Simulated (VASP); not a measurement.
# Si5Ge: relaxation of cell and atoms with PBE

Crystal: Si5Ge.

```xyz
6
Lattice="2.9248 0.0000 0.0000 -1.4624 2.5329 0.0000 0.0000 0.0000 12.7299" Properties=species:S:1:pos:R:3 pbc="T T T"
Si    1.4624    0.8443   10.7697
Si    1.4624    0.8443    1.9602
Si    0.0000    1.6886    8.7663
Si    0.0000    1.6886    0.0000
Si    0.0000    1.6886    3.9636
Ge    1.4624    0.8443    6.3649
```

```yaml
Program: VASP 6.6.1
Task: relaxation of cell and atoms
Functional: PBE
Potentials_or_basis: VASP PAW PBE potentials, release 64 (Si, Ge_d)
Cutoff: 600 eV
k_mesh: 12 × 12 × 4
Occupations: gaussian, width 0.1 eV
Spin: no spin polarisation
Dipole_correction: no
Further_INCAR_settings: ALGO = Normal; EDIFF = 1e-07; IBRION = 2; EDIFFG = -0.01; NSW = 100; ISIF = 3
```

```
Relaxed volume                         : 15.57 Å³/atom
Relaxed cell                           : a = 2.919 Å, b = 2.919 Å, c = 12.666 Å, α = 90.00°, β = 90.00°, γ = 120.00°
Space group after relaxing (to 0.05 Å) : P-6m2 (No. 187)
Energy gained by relaxing              : 2.4 meV/atom
Ionic steps                            : 14
Pressure after relaxing                : 0.0 GPa
```

Forces in eV/Å, atoms in the order of the input:
```
Si   0.000  0.000  0.002
Si   0.000  0.000 -0.002
Si   0.000  0.000  0.002
Si   0.000  0.000  0.000
Si   0.000  0.000 -0.002
Ge   0.000  0.000  0.000
```

The path:
```
step  energy change (eV)  largest force (eV/Å)  pressure (GPa)  volume (Å³)
   1              0.0000                0.1589           -0.15        94.30
   2             -0.0027                0.1434           -0.07        94.10
   3             -0.0076                0.0970            0.24        93.50
   4             -0.0014                0.2344            1.17        92.30
   5             -0.0082                0.1260            0.44        93.24
   6             -0.0101                0.1214            0.18        93.47
   7             -0.0117                0.1095           -0.34        93.96
   8             -0.0134                0.0703           -0.23        93.75
   9             -0.0142                0.0279            0.00        93.44
  10             -0.0142                0.0282           -0.02        93.47
  11             -0.0144                0.0199            0.00        93.46
  12             -0.0144                0.0142            0.00        93.45
  13             -0.0144                0.0134            0.00        93.44
  14             -0.0145                0.0024            0.01        93.44
```

Final structure:
```xyz
6
Lattice="2.9186 0.0000 0.0000 -1.4593 2.5276 0.0000 0.0000 0.0000 12.6659" Properties=species:S:1:pos:R:3 pbc="T T T"
Si    1.4593    0.8425   10.6754
Si    1.4593    0.8425    1.9905
Si    0.0000    1.6851    8.6510
Si    0.0000    1.6851    0.0000
Si    0.0000    1.6851    4.0149
Ge    1.4593    0.8425    6.3330
```

Levels at points of the mesh, in eV from the Fermi level:
| k point | band 14 | band 15 | band 16 | band 17 | band 18 | band 19 | band 20 | band 21 |
| --- | --- | --- | --- | --- | --- | --- | --- | --- |
| (0.00, 0.00, 0.00) | 0.30 | 5.39 | 5.39 | 6.17 | 6.17 | 6.86 | 6.86 | 7.15 |
| (0.50, 0.00, 0.00) | -4.37 | -3.98 | -1.33 | -0.51 | -0.18 | 0.60 | 1.36 | 2.21 |
| (0.00, 0.00, 0.50) | 3.66 | 3.87 | 5.41 | 5.41 | 6.04 | 6.04 | 7.21 | 7.21 |
| (0.50, 0.00, 0.50) | -3.66 | -2.98 | -2.58 | -1.81 | 1.37 | 1.40 | 2.00 | 2.31 |

Run time: 14 min on 1 thread of Intel(R) Xeon(R) 6975P-C (Granite Rapids) (shared host), peak memory 0.34 GiB.

Caveat: the bands computed are all filled at some k points, so no gap is given.

Refining the calculation:

There is a warning in the output of the VASP run above:

```
Your highest band is occupied at some k-points! Unless you are
performing a calculation for an insulator or semiconductor, without
unoccupied bands, you have included TOO FEW BANDS!! Please increase
the parameter NBANDS in file INCAR to ensure that the highest band
is unoccupied at all k-points. It is always recommended to include
a few unoccupied bands to accelerate the convergence of
molecular-dynamics runs (even for insulators or semiconductors),
since the presence of unoccupied bands improves wavefunction
prediction and helps to suppress 'band-crossings'.
```

With 21 bands the highest one wasn't always empty. A run without an empty band can't tell whether further states should be occupied, and if they should, its results are off.

So the calculation was run again with this line in the INCAR, all else as before:

```
NBANDS = 30
```

The warning no longer appears.

|  | first run | second run |
| --- | --- | --- |
| energy per atom, σ → 0 (eV) | -4.7356 | -4.7623 |
| relaxed volume per atom (Å³) | 15.57 | 15.40 |
| relaxed length of the first cell vector (Å) | 2.919 | 2.816 |
| relaxed length of the third cell vector (Å) | 12.666 | 13.457 |

The two relaxations end in noticeably different cells, so the difference may come largely from reaching another minimum, and not from the setting alone. The second run's values belong to that other cell.

Both runs used VASP 6.6.1, the later one in a build with local bug fixes that don't change this comparison. The second took 30 min on one core of an Intel Xeon 6975P-C, on a shared host.

Launch command:

```sh
cat potpaw_PBE.64/Si/POTCAR potpaw_PBE.64/Ge_d/POTCAR > POTCAR
mpirun -np 1 vasp_std > vasp.out
```
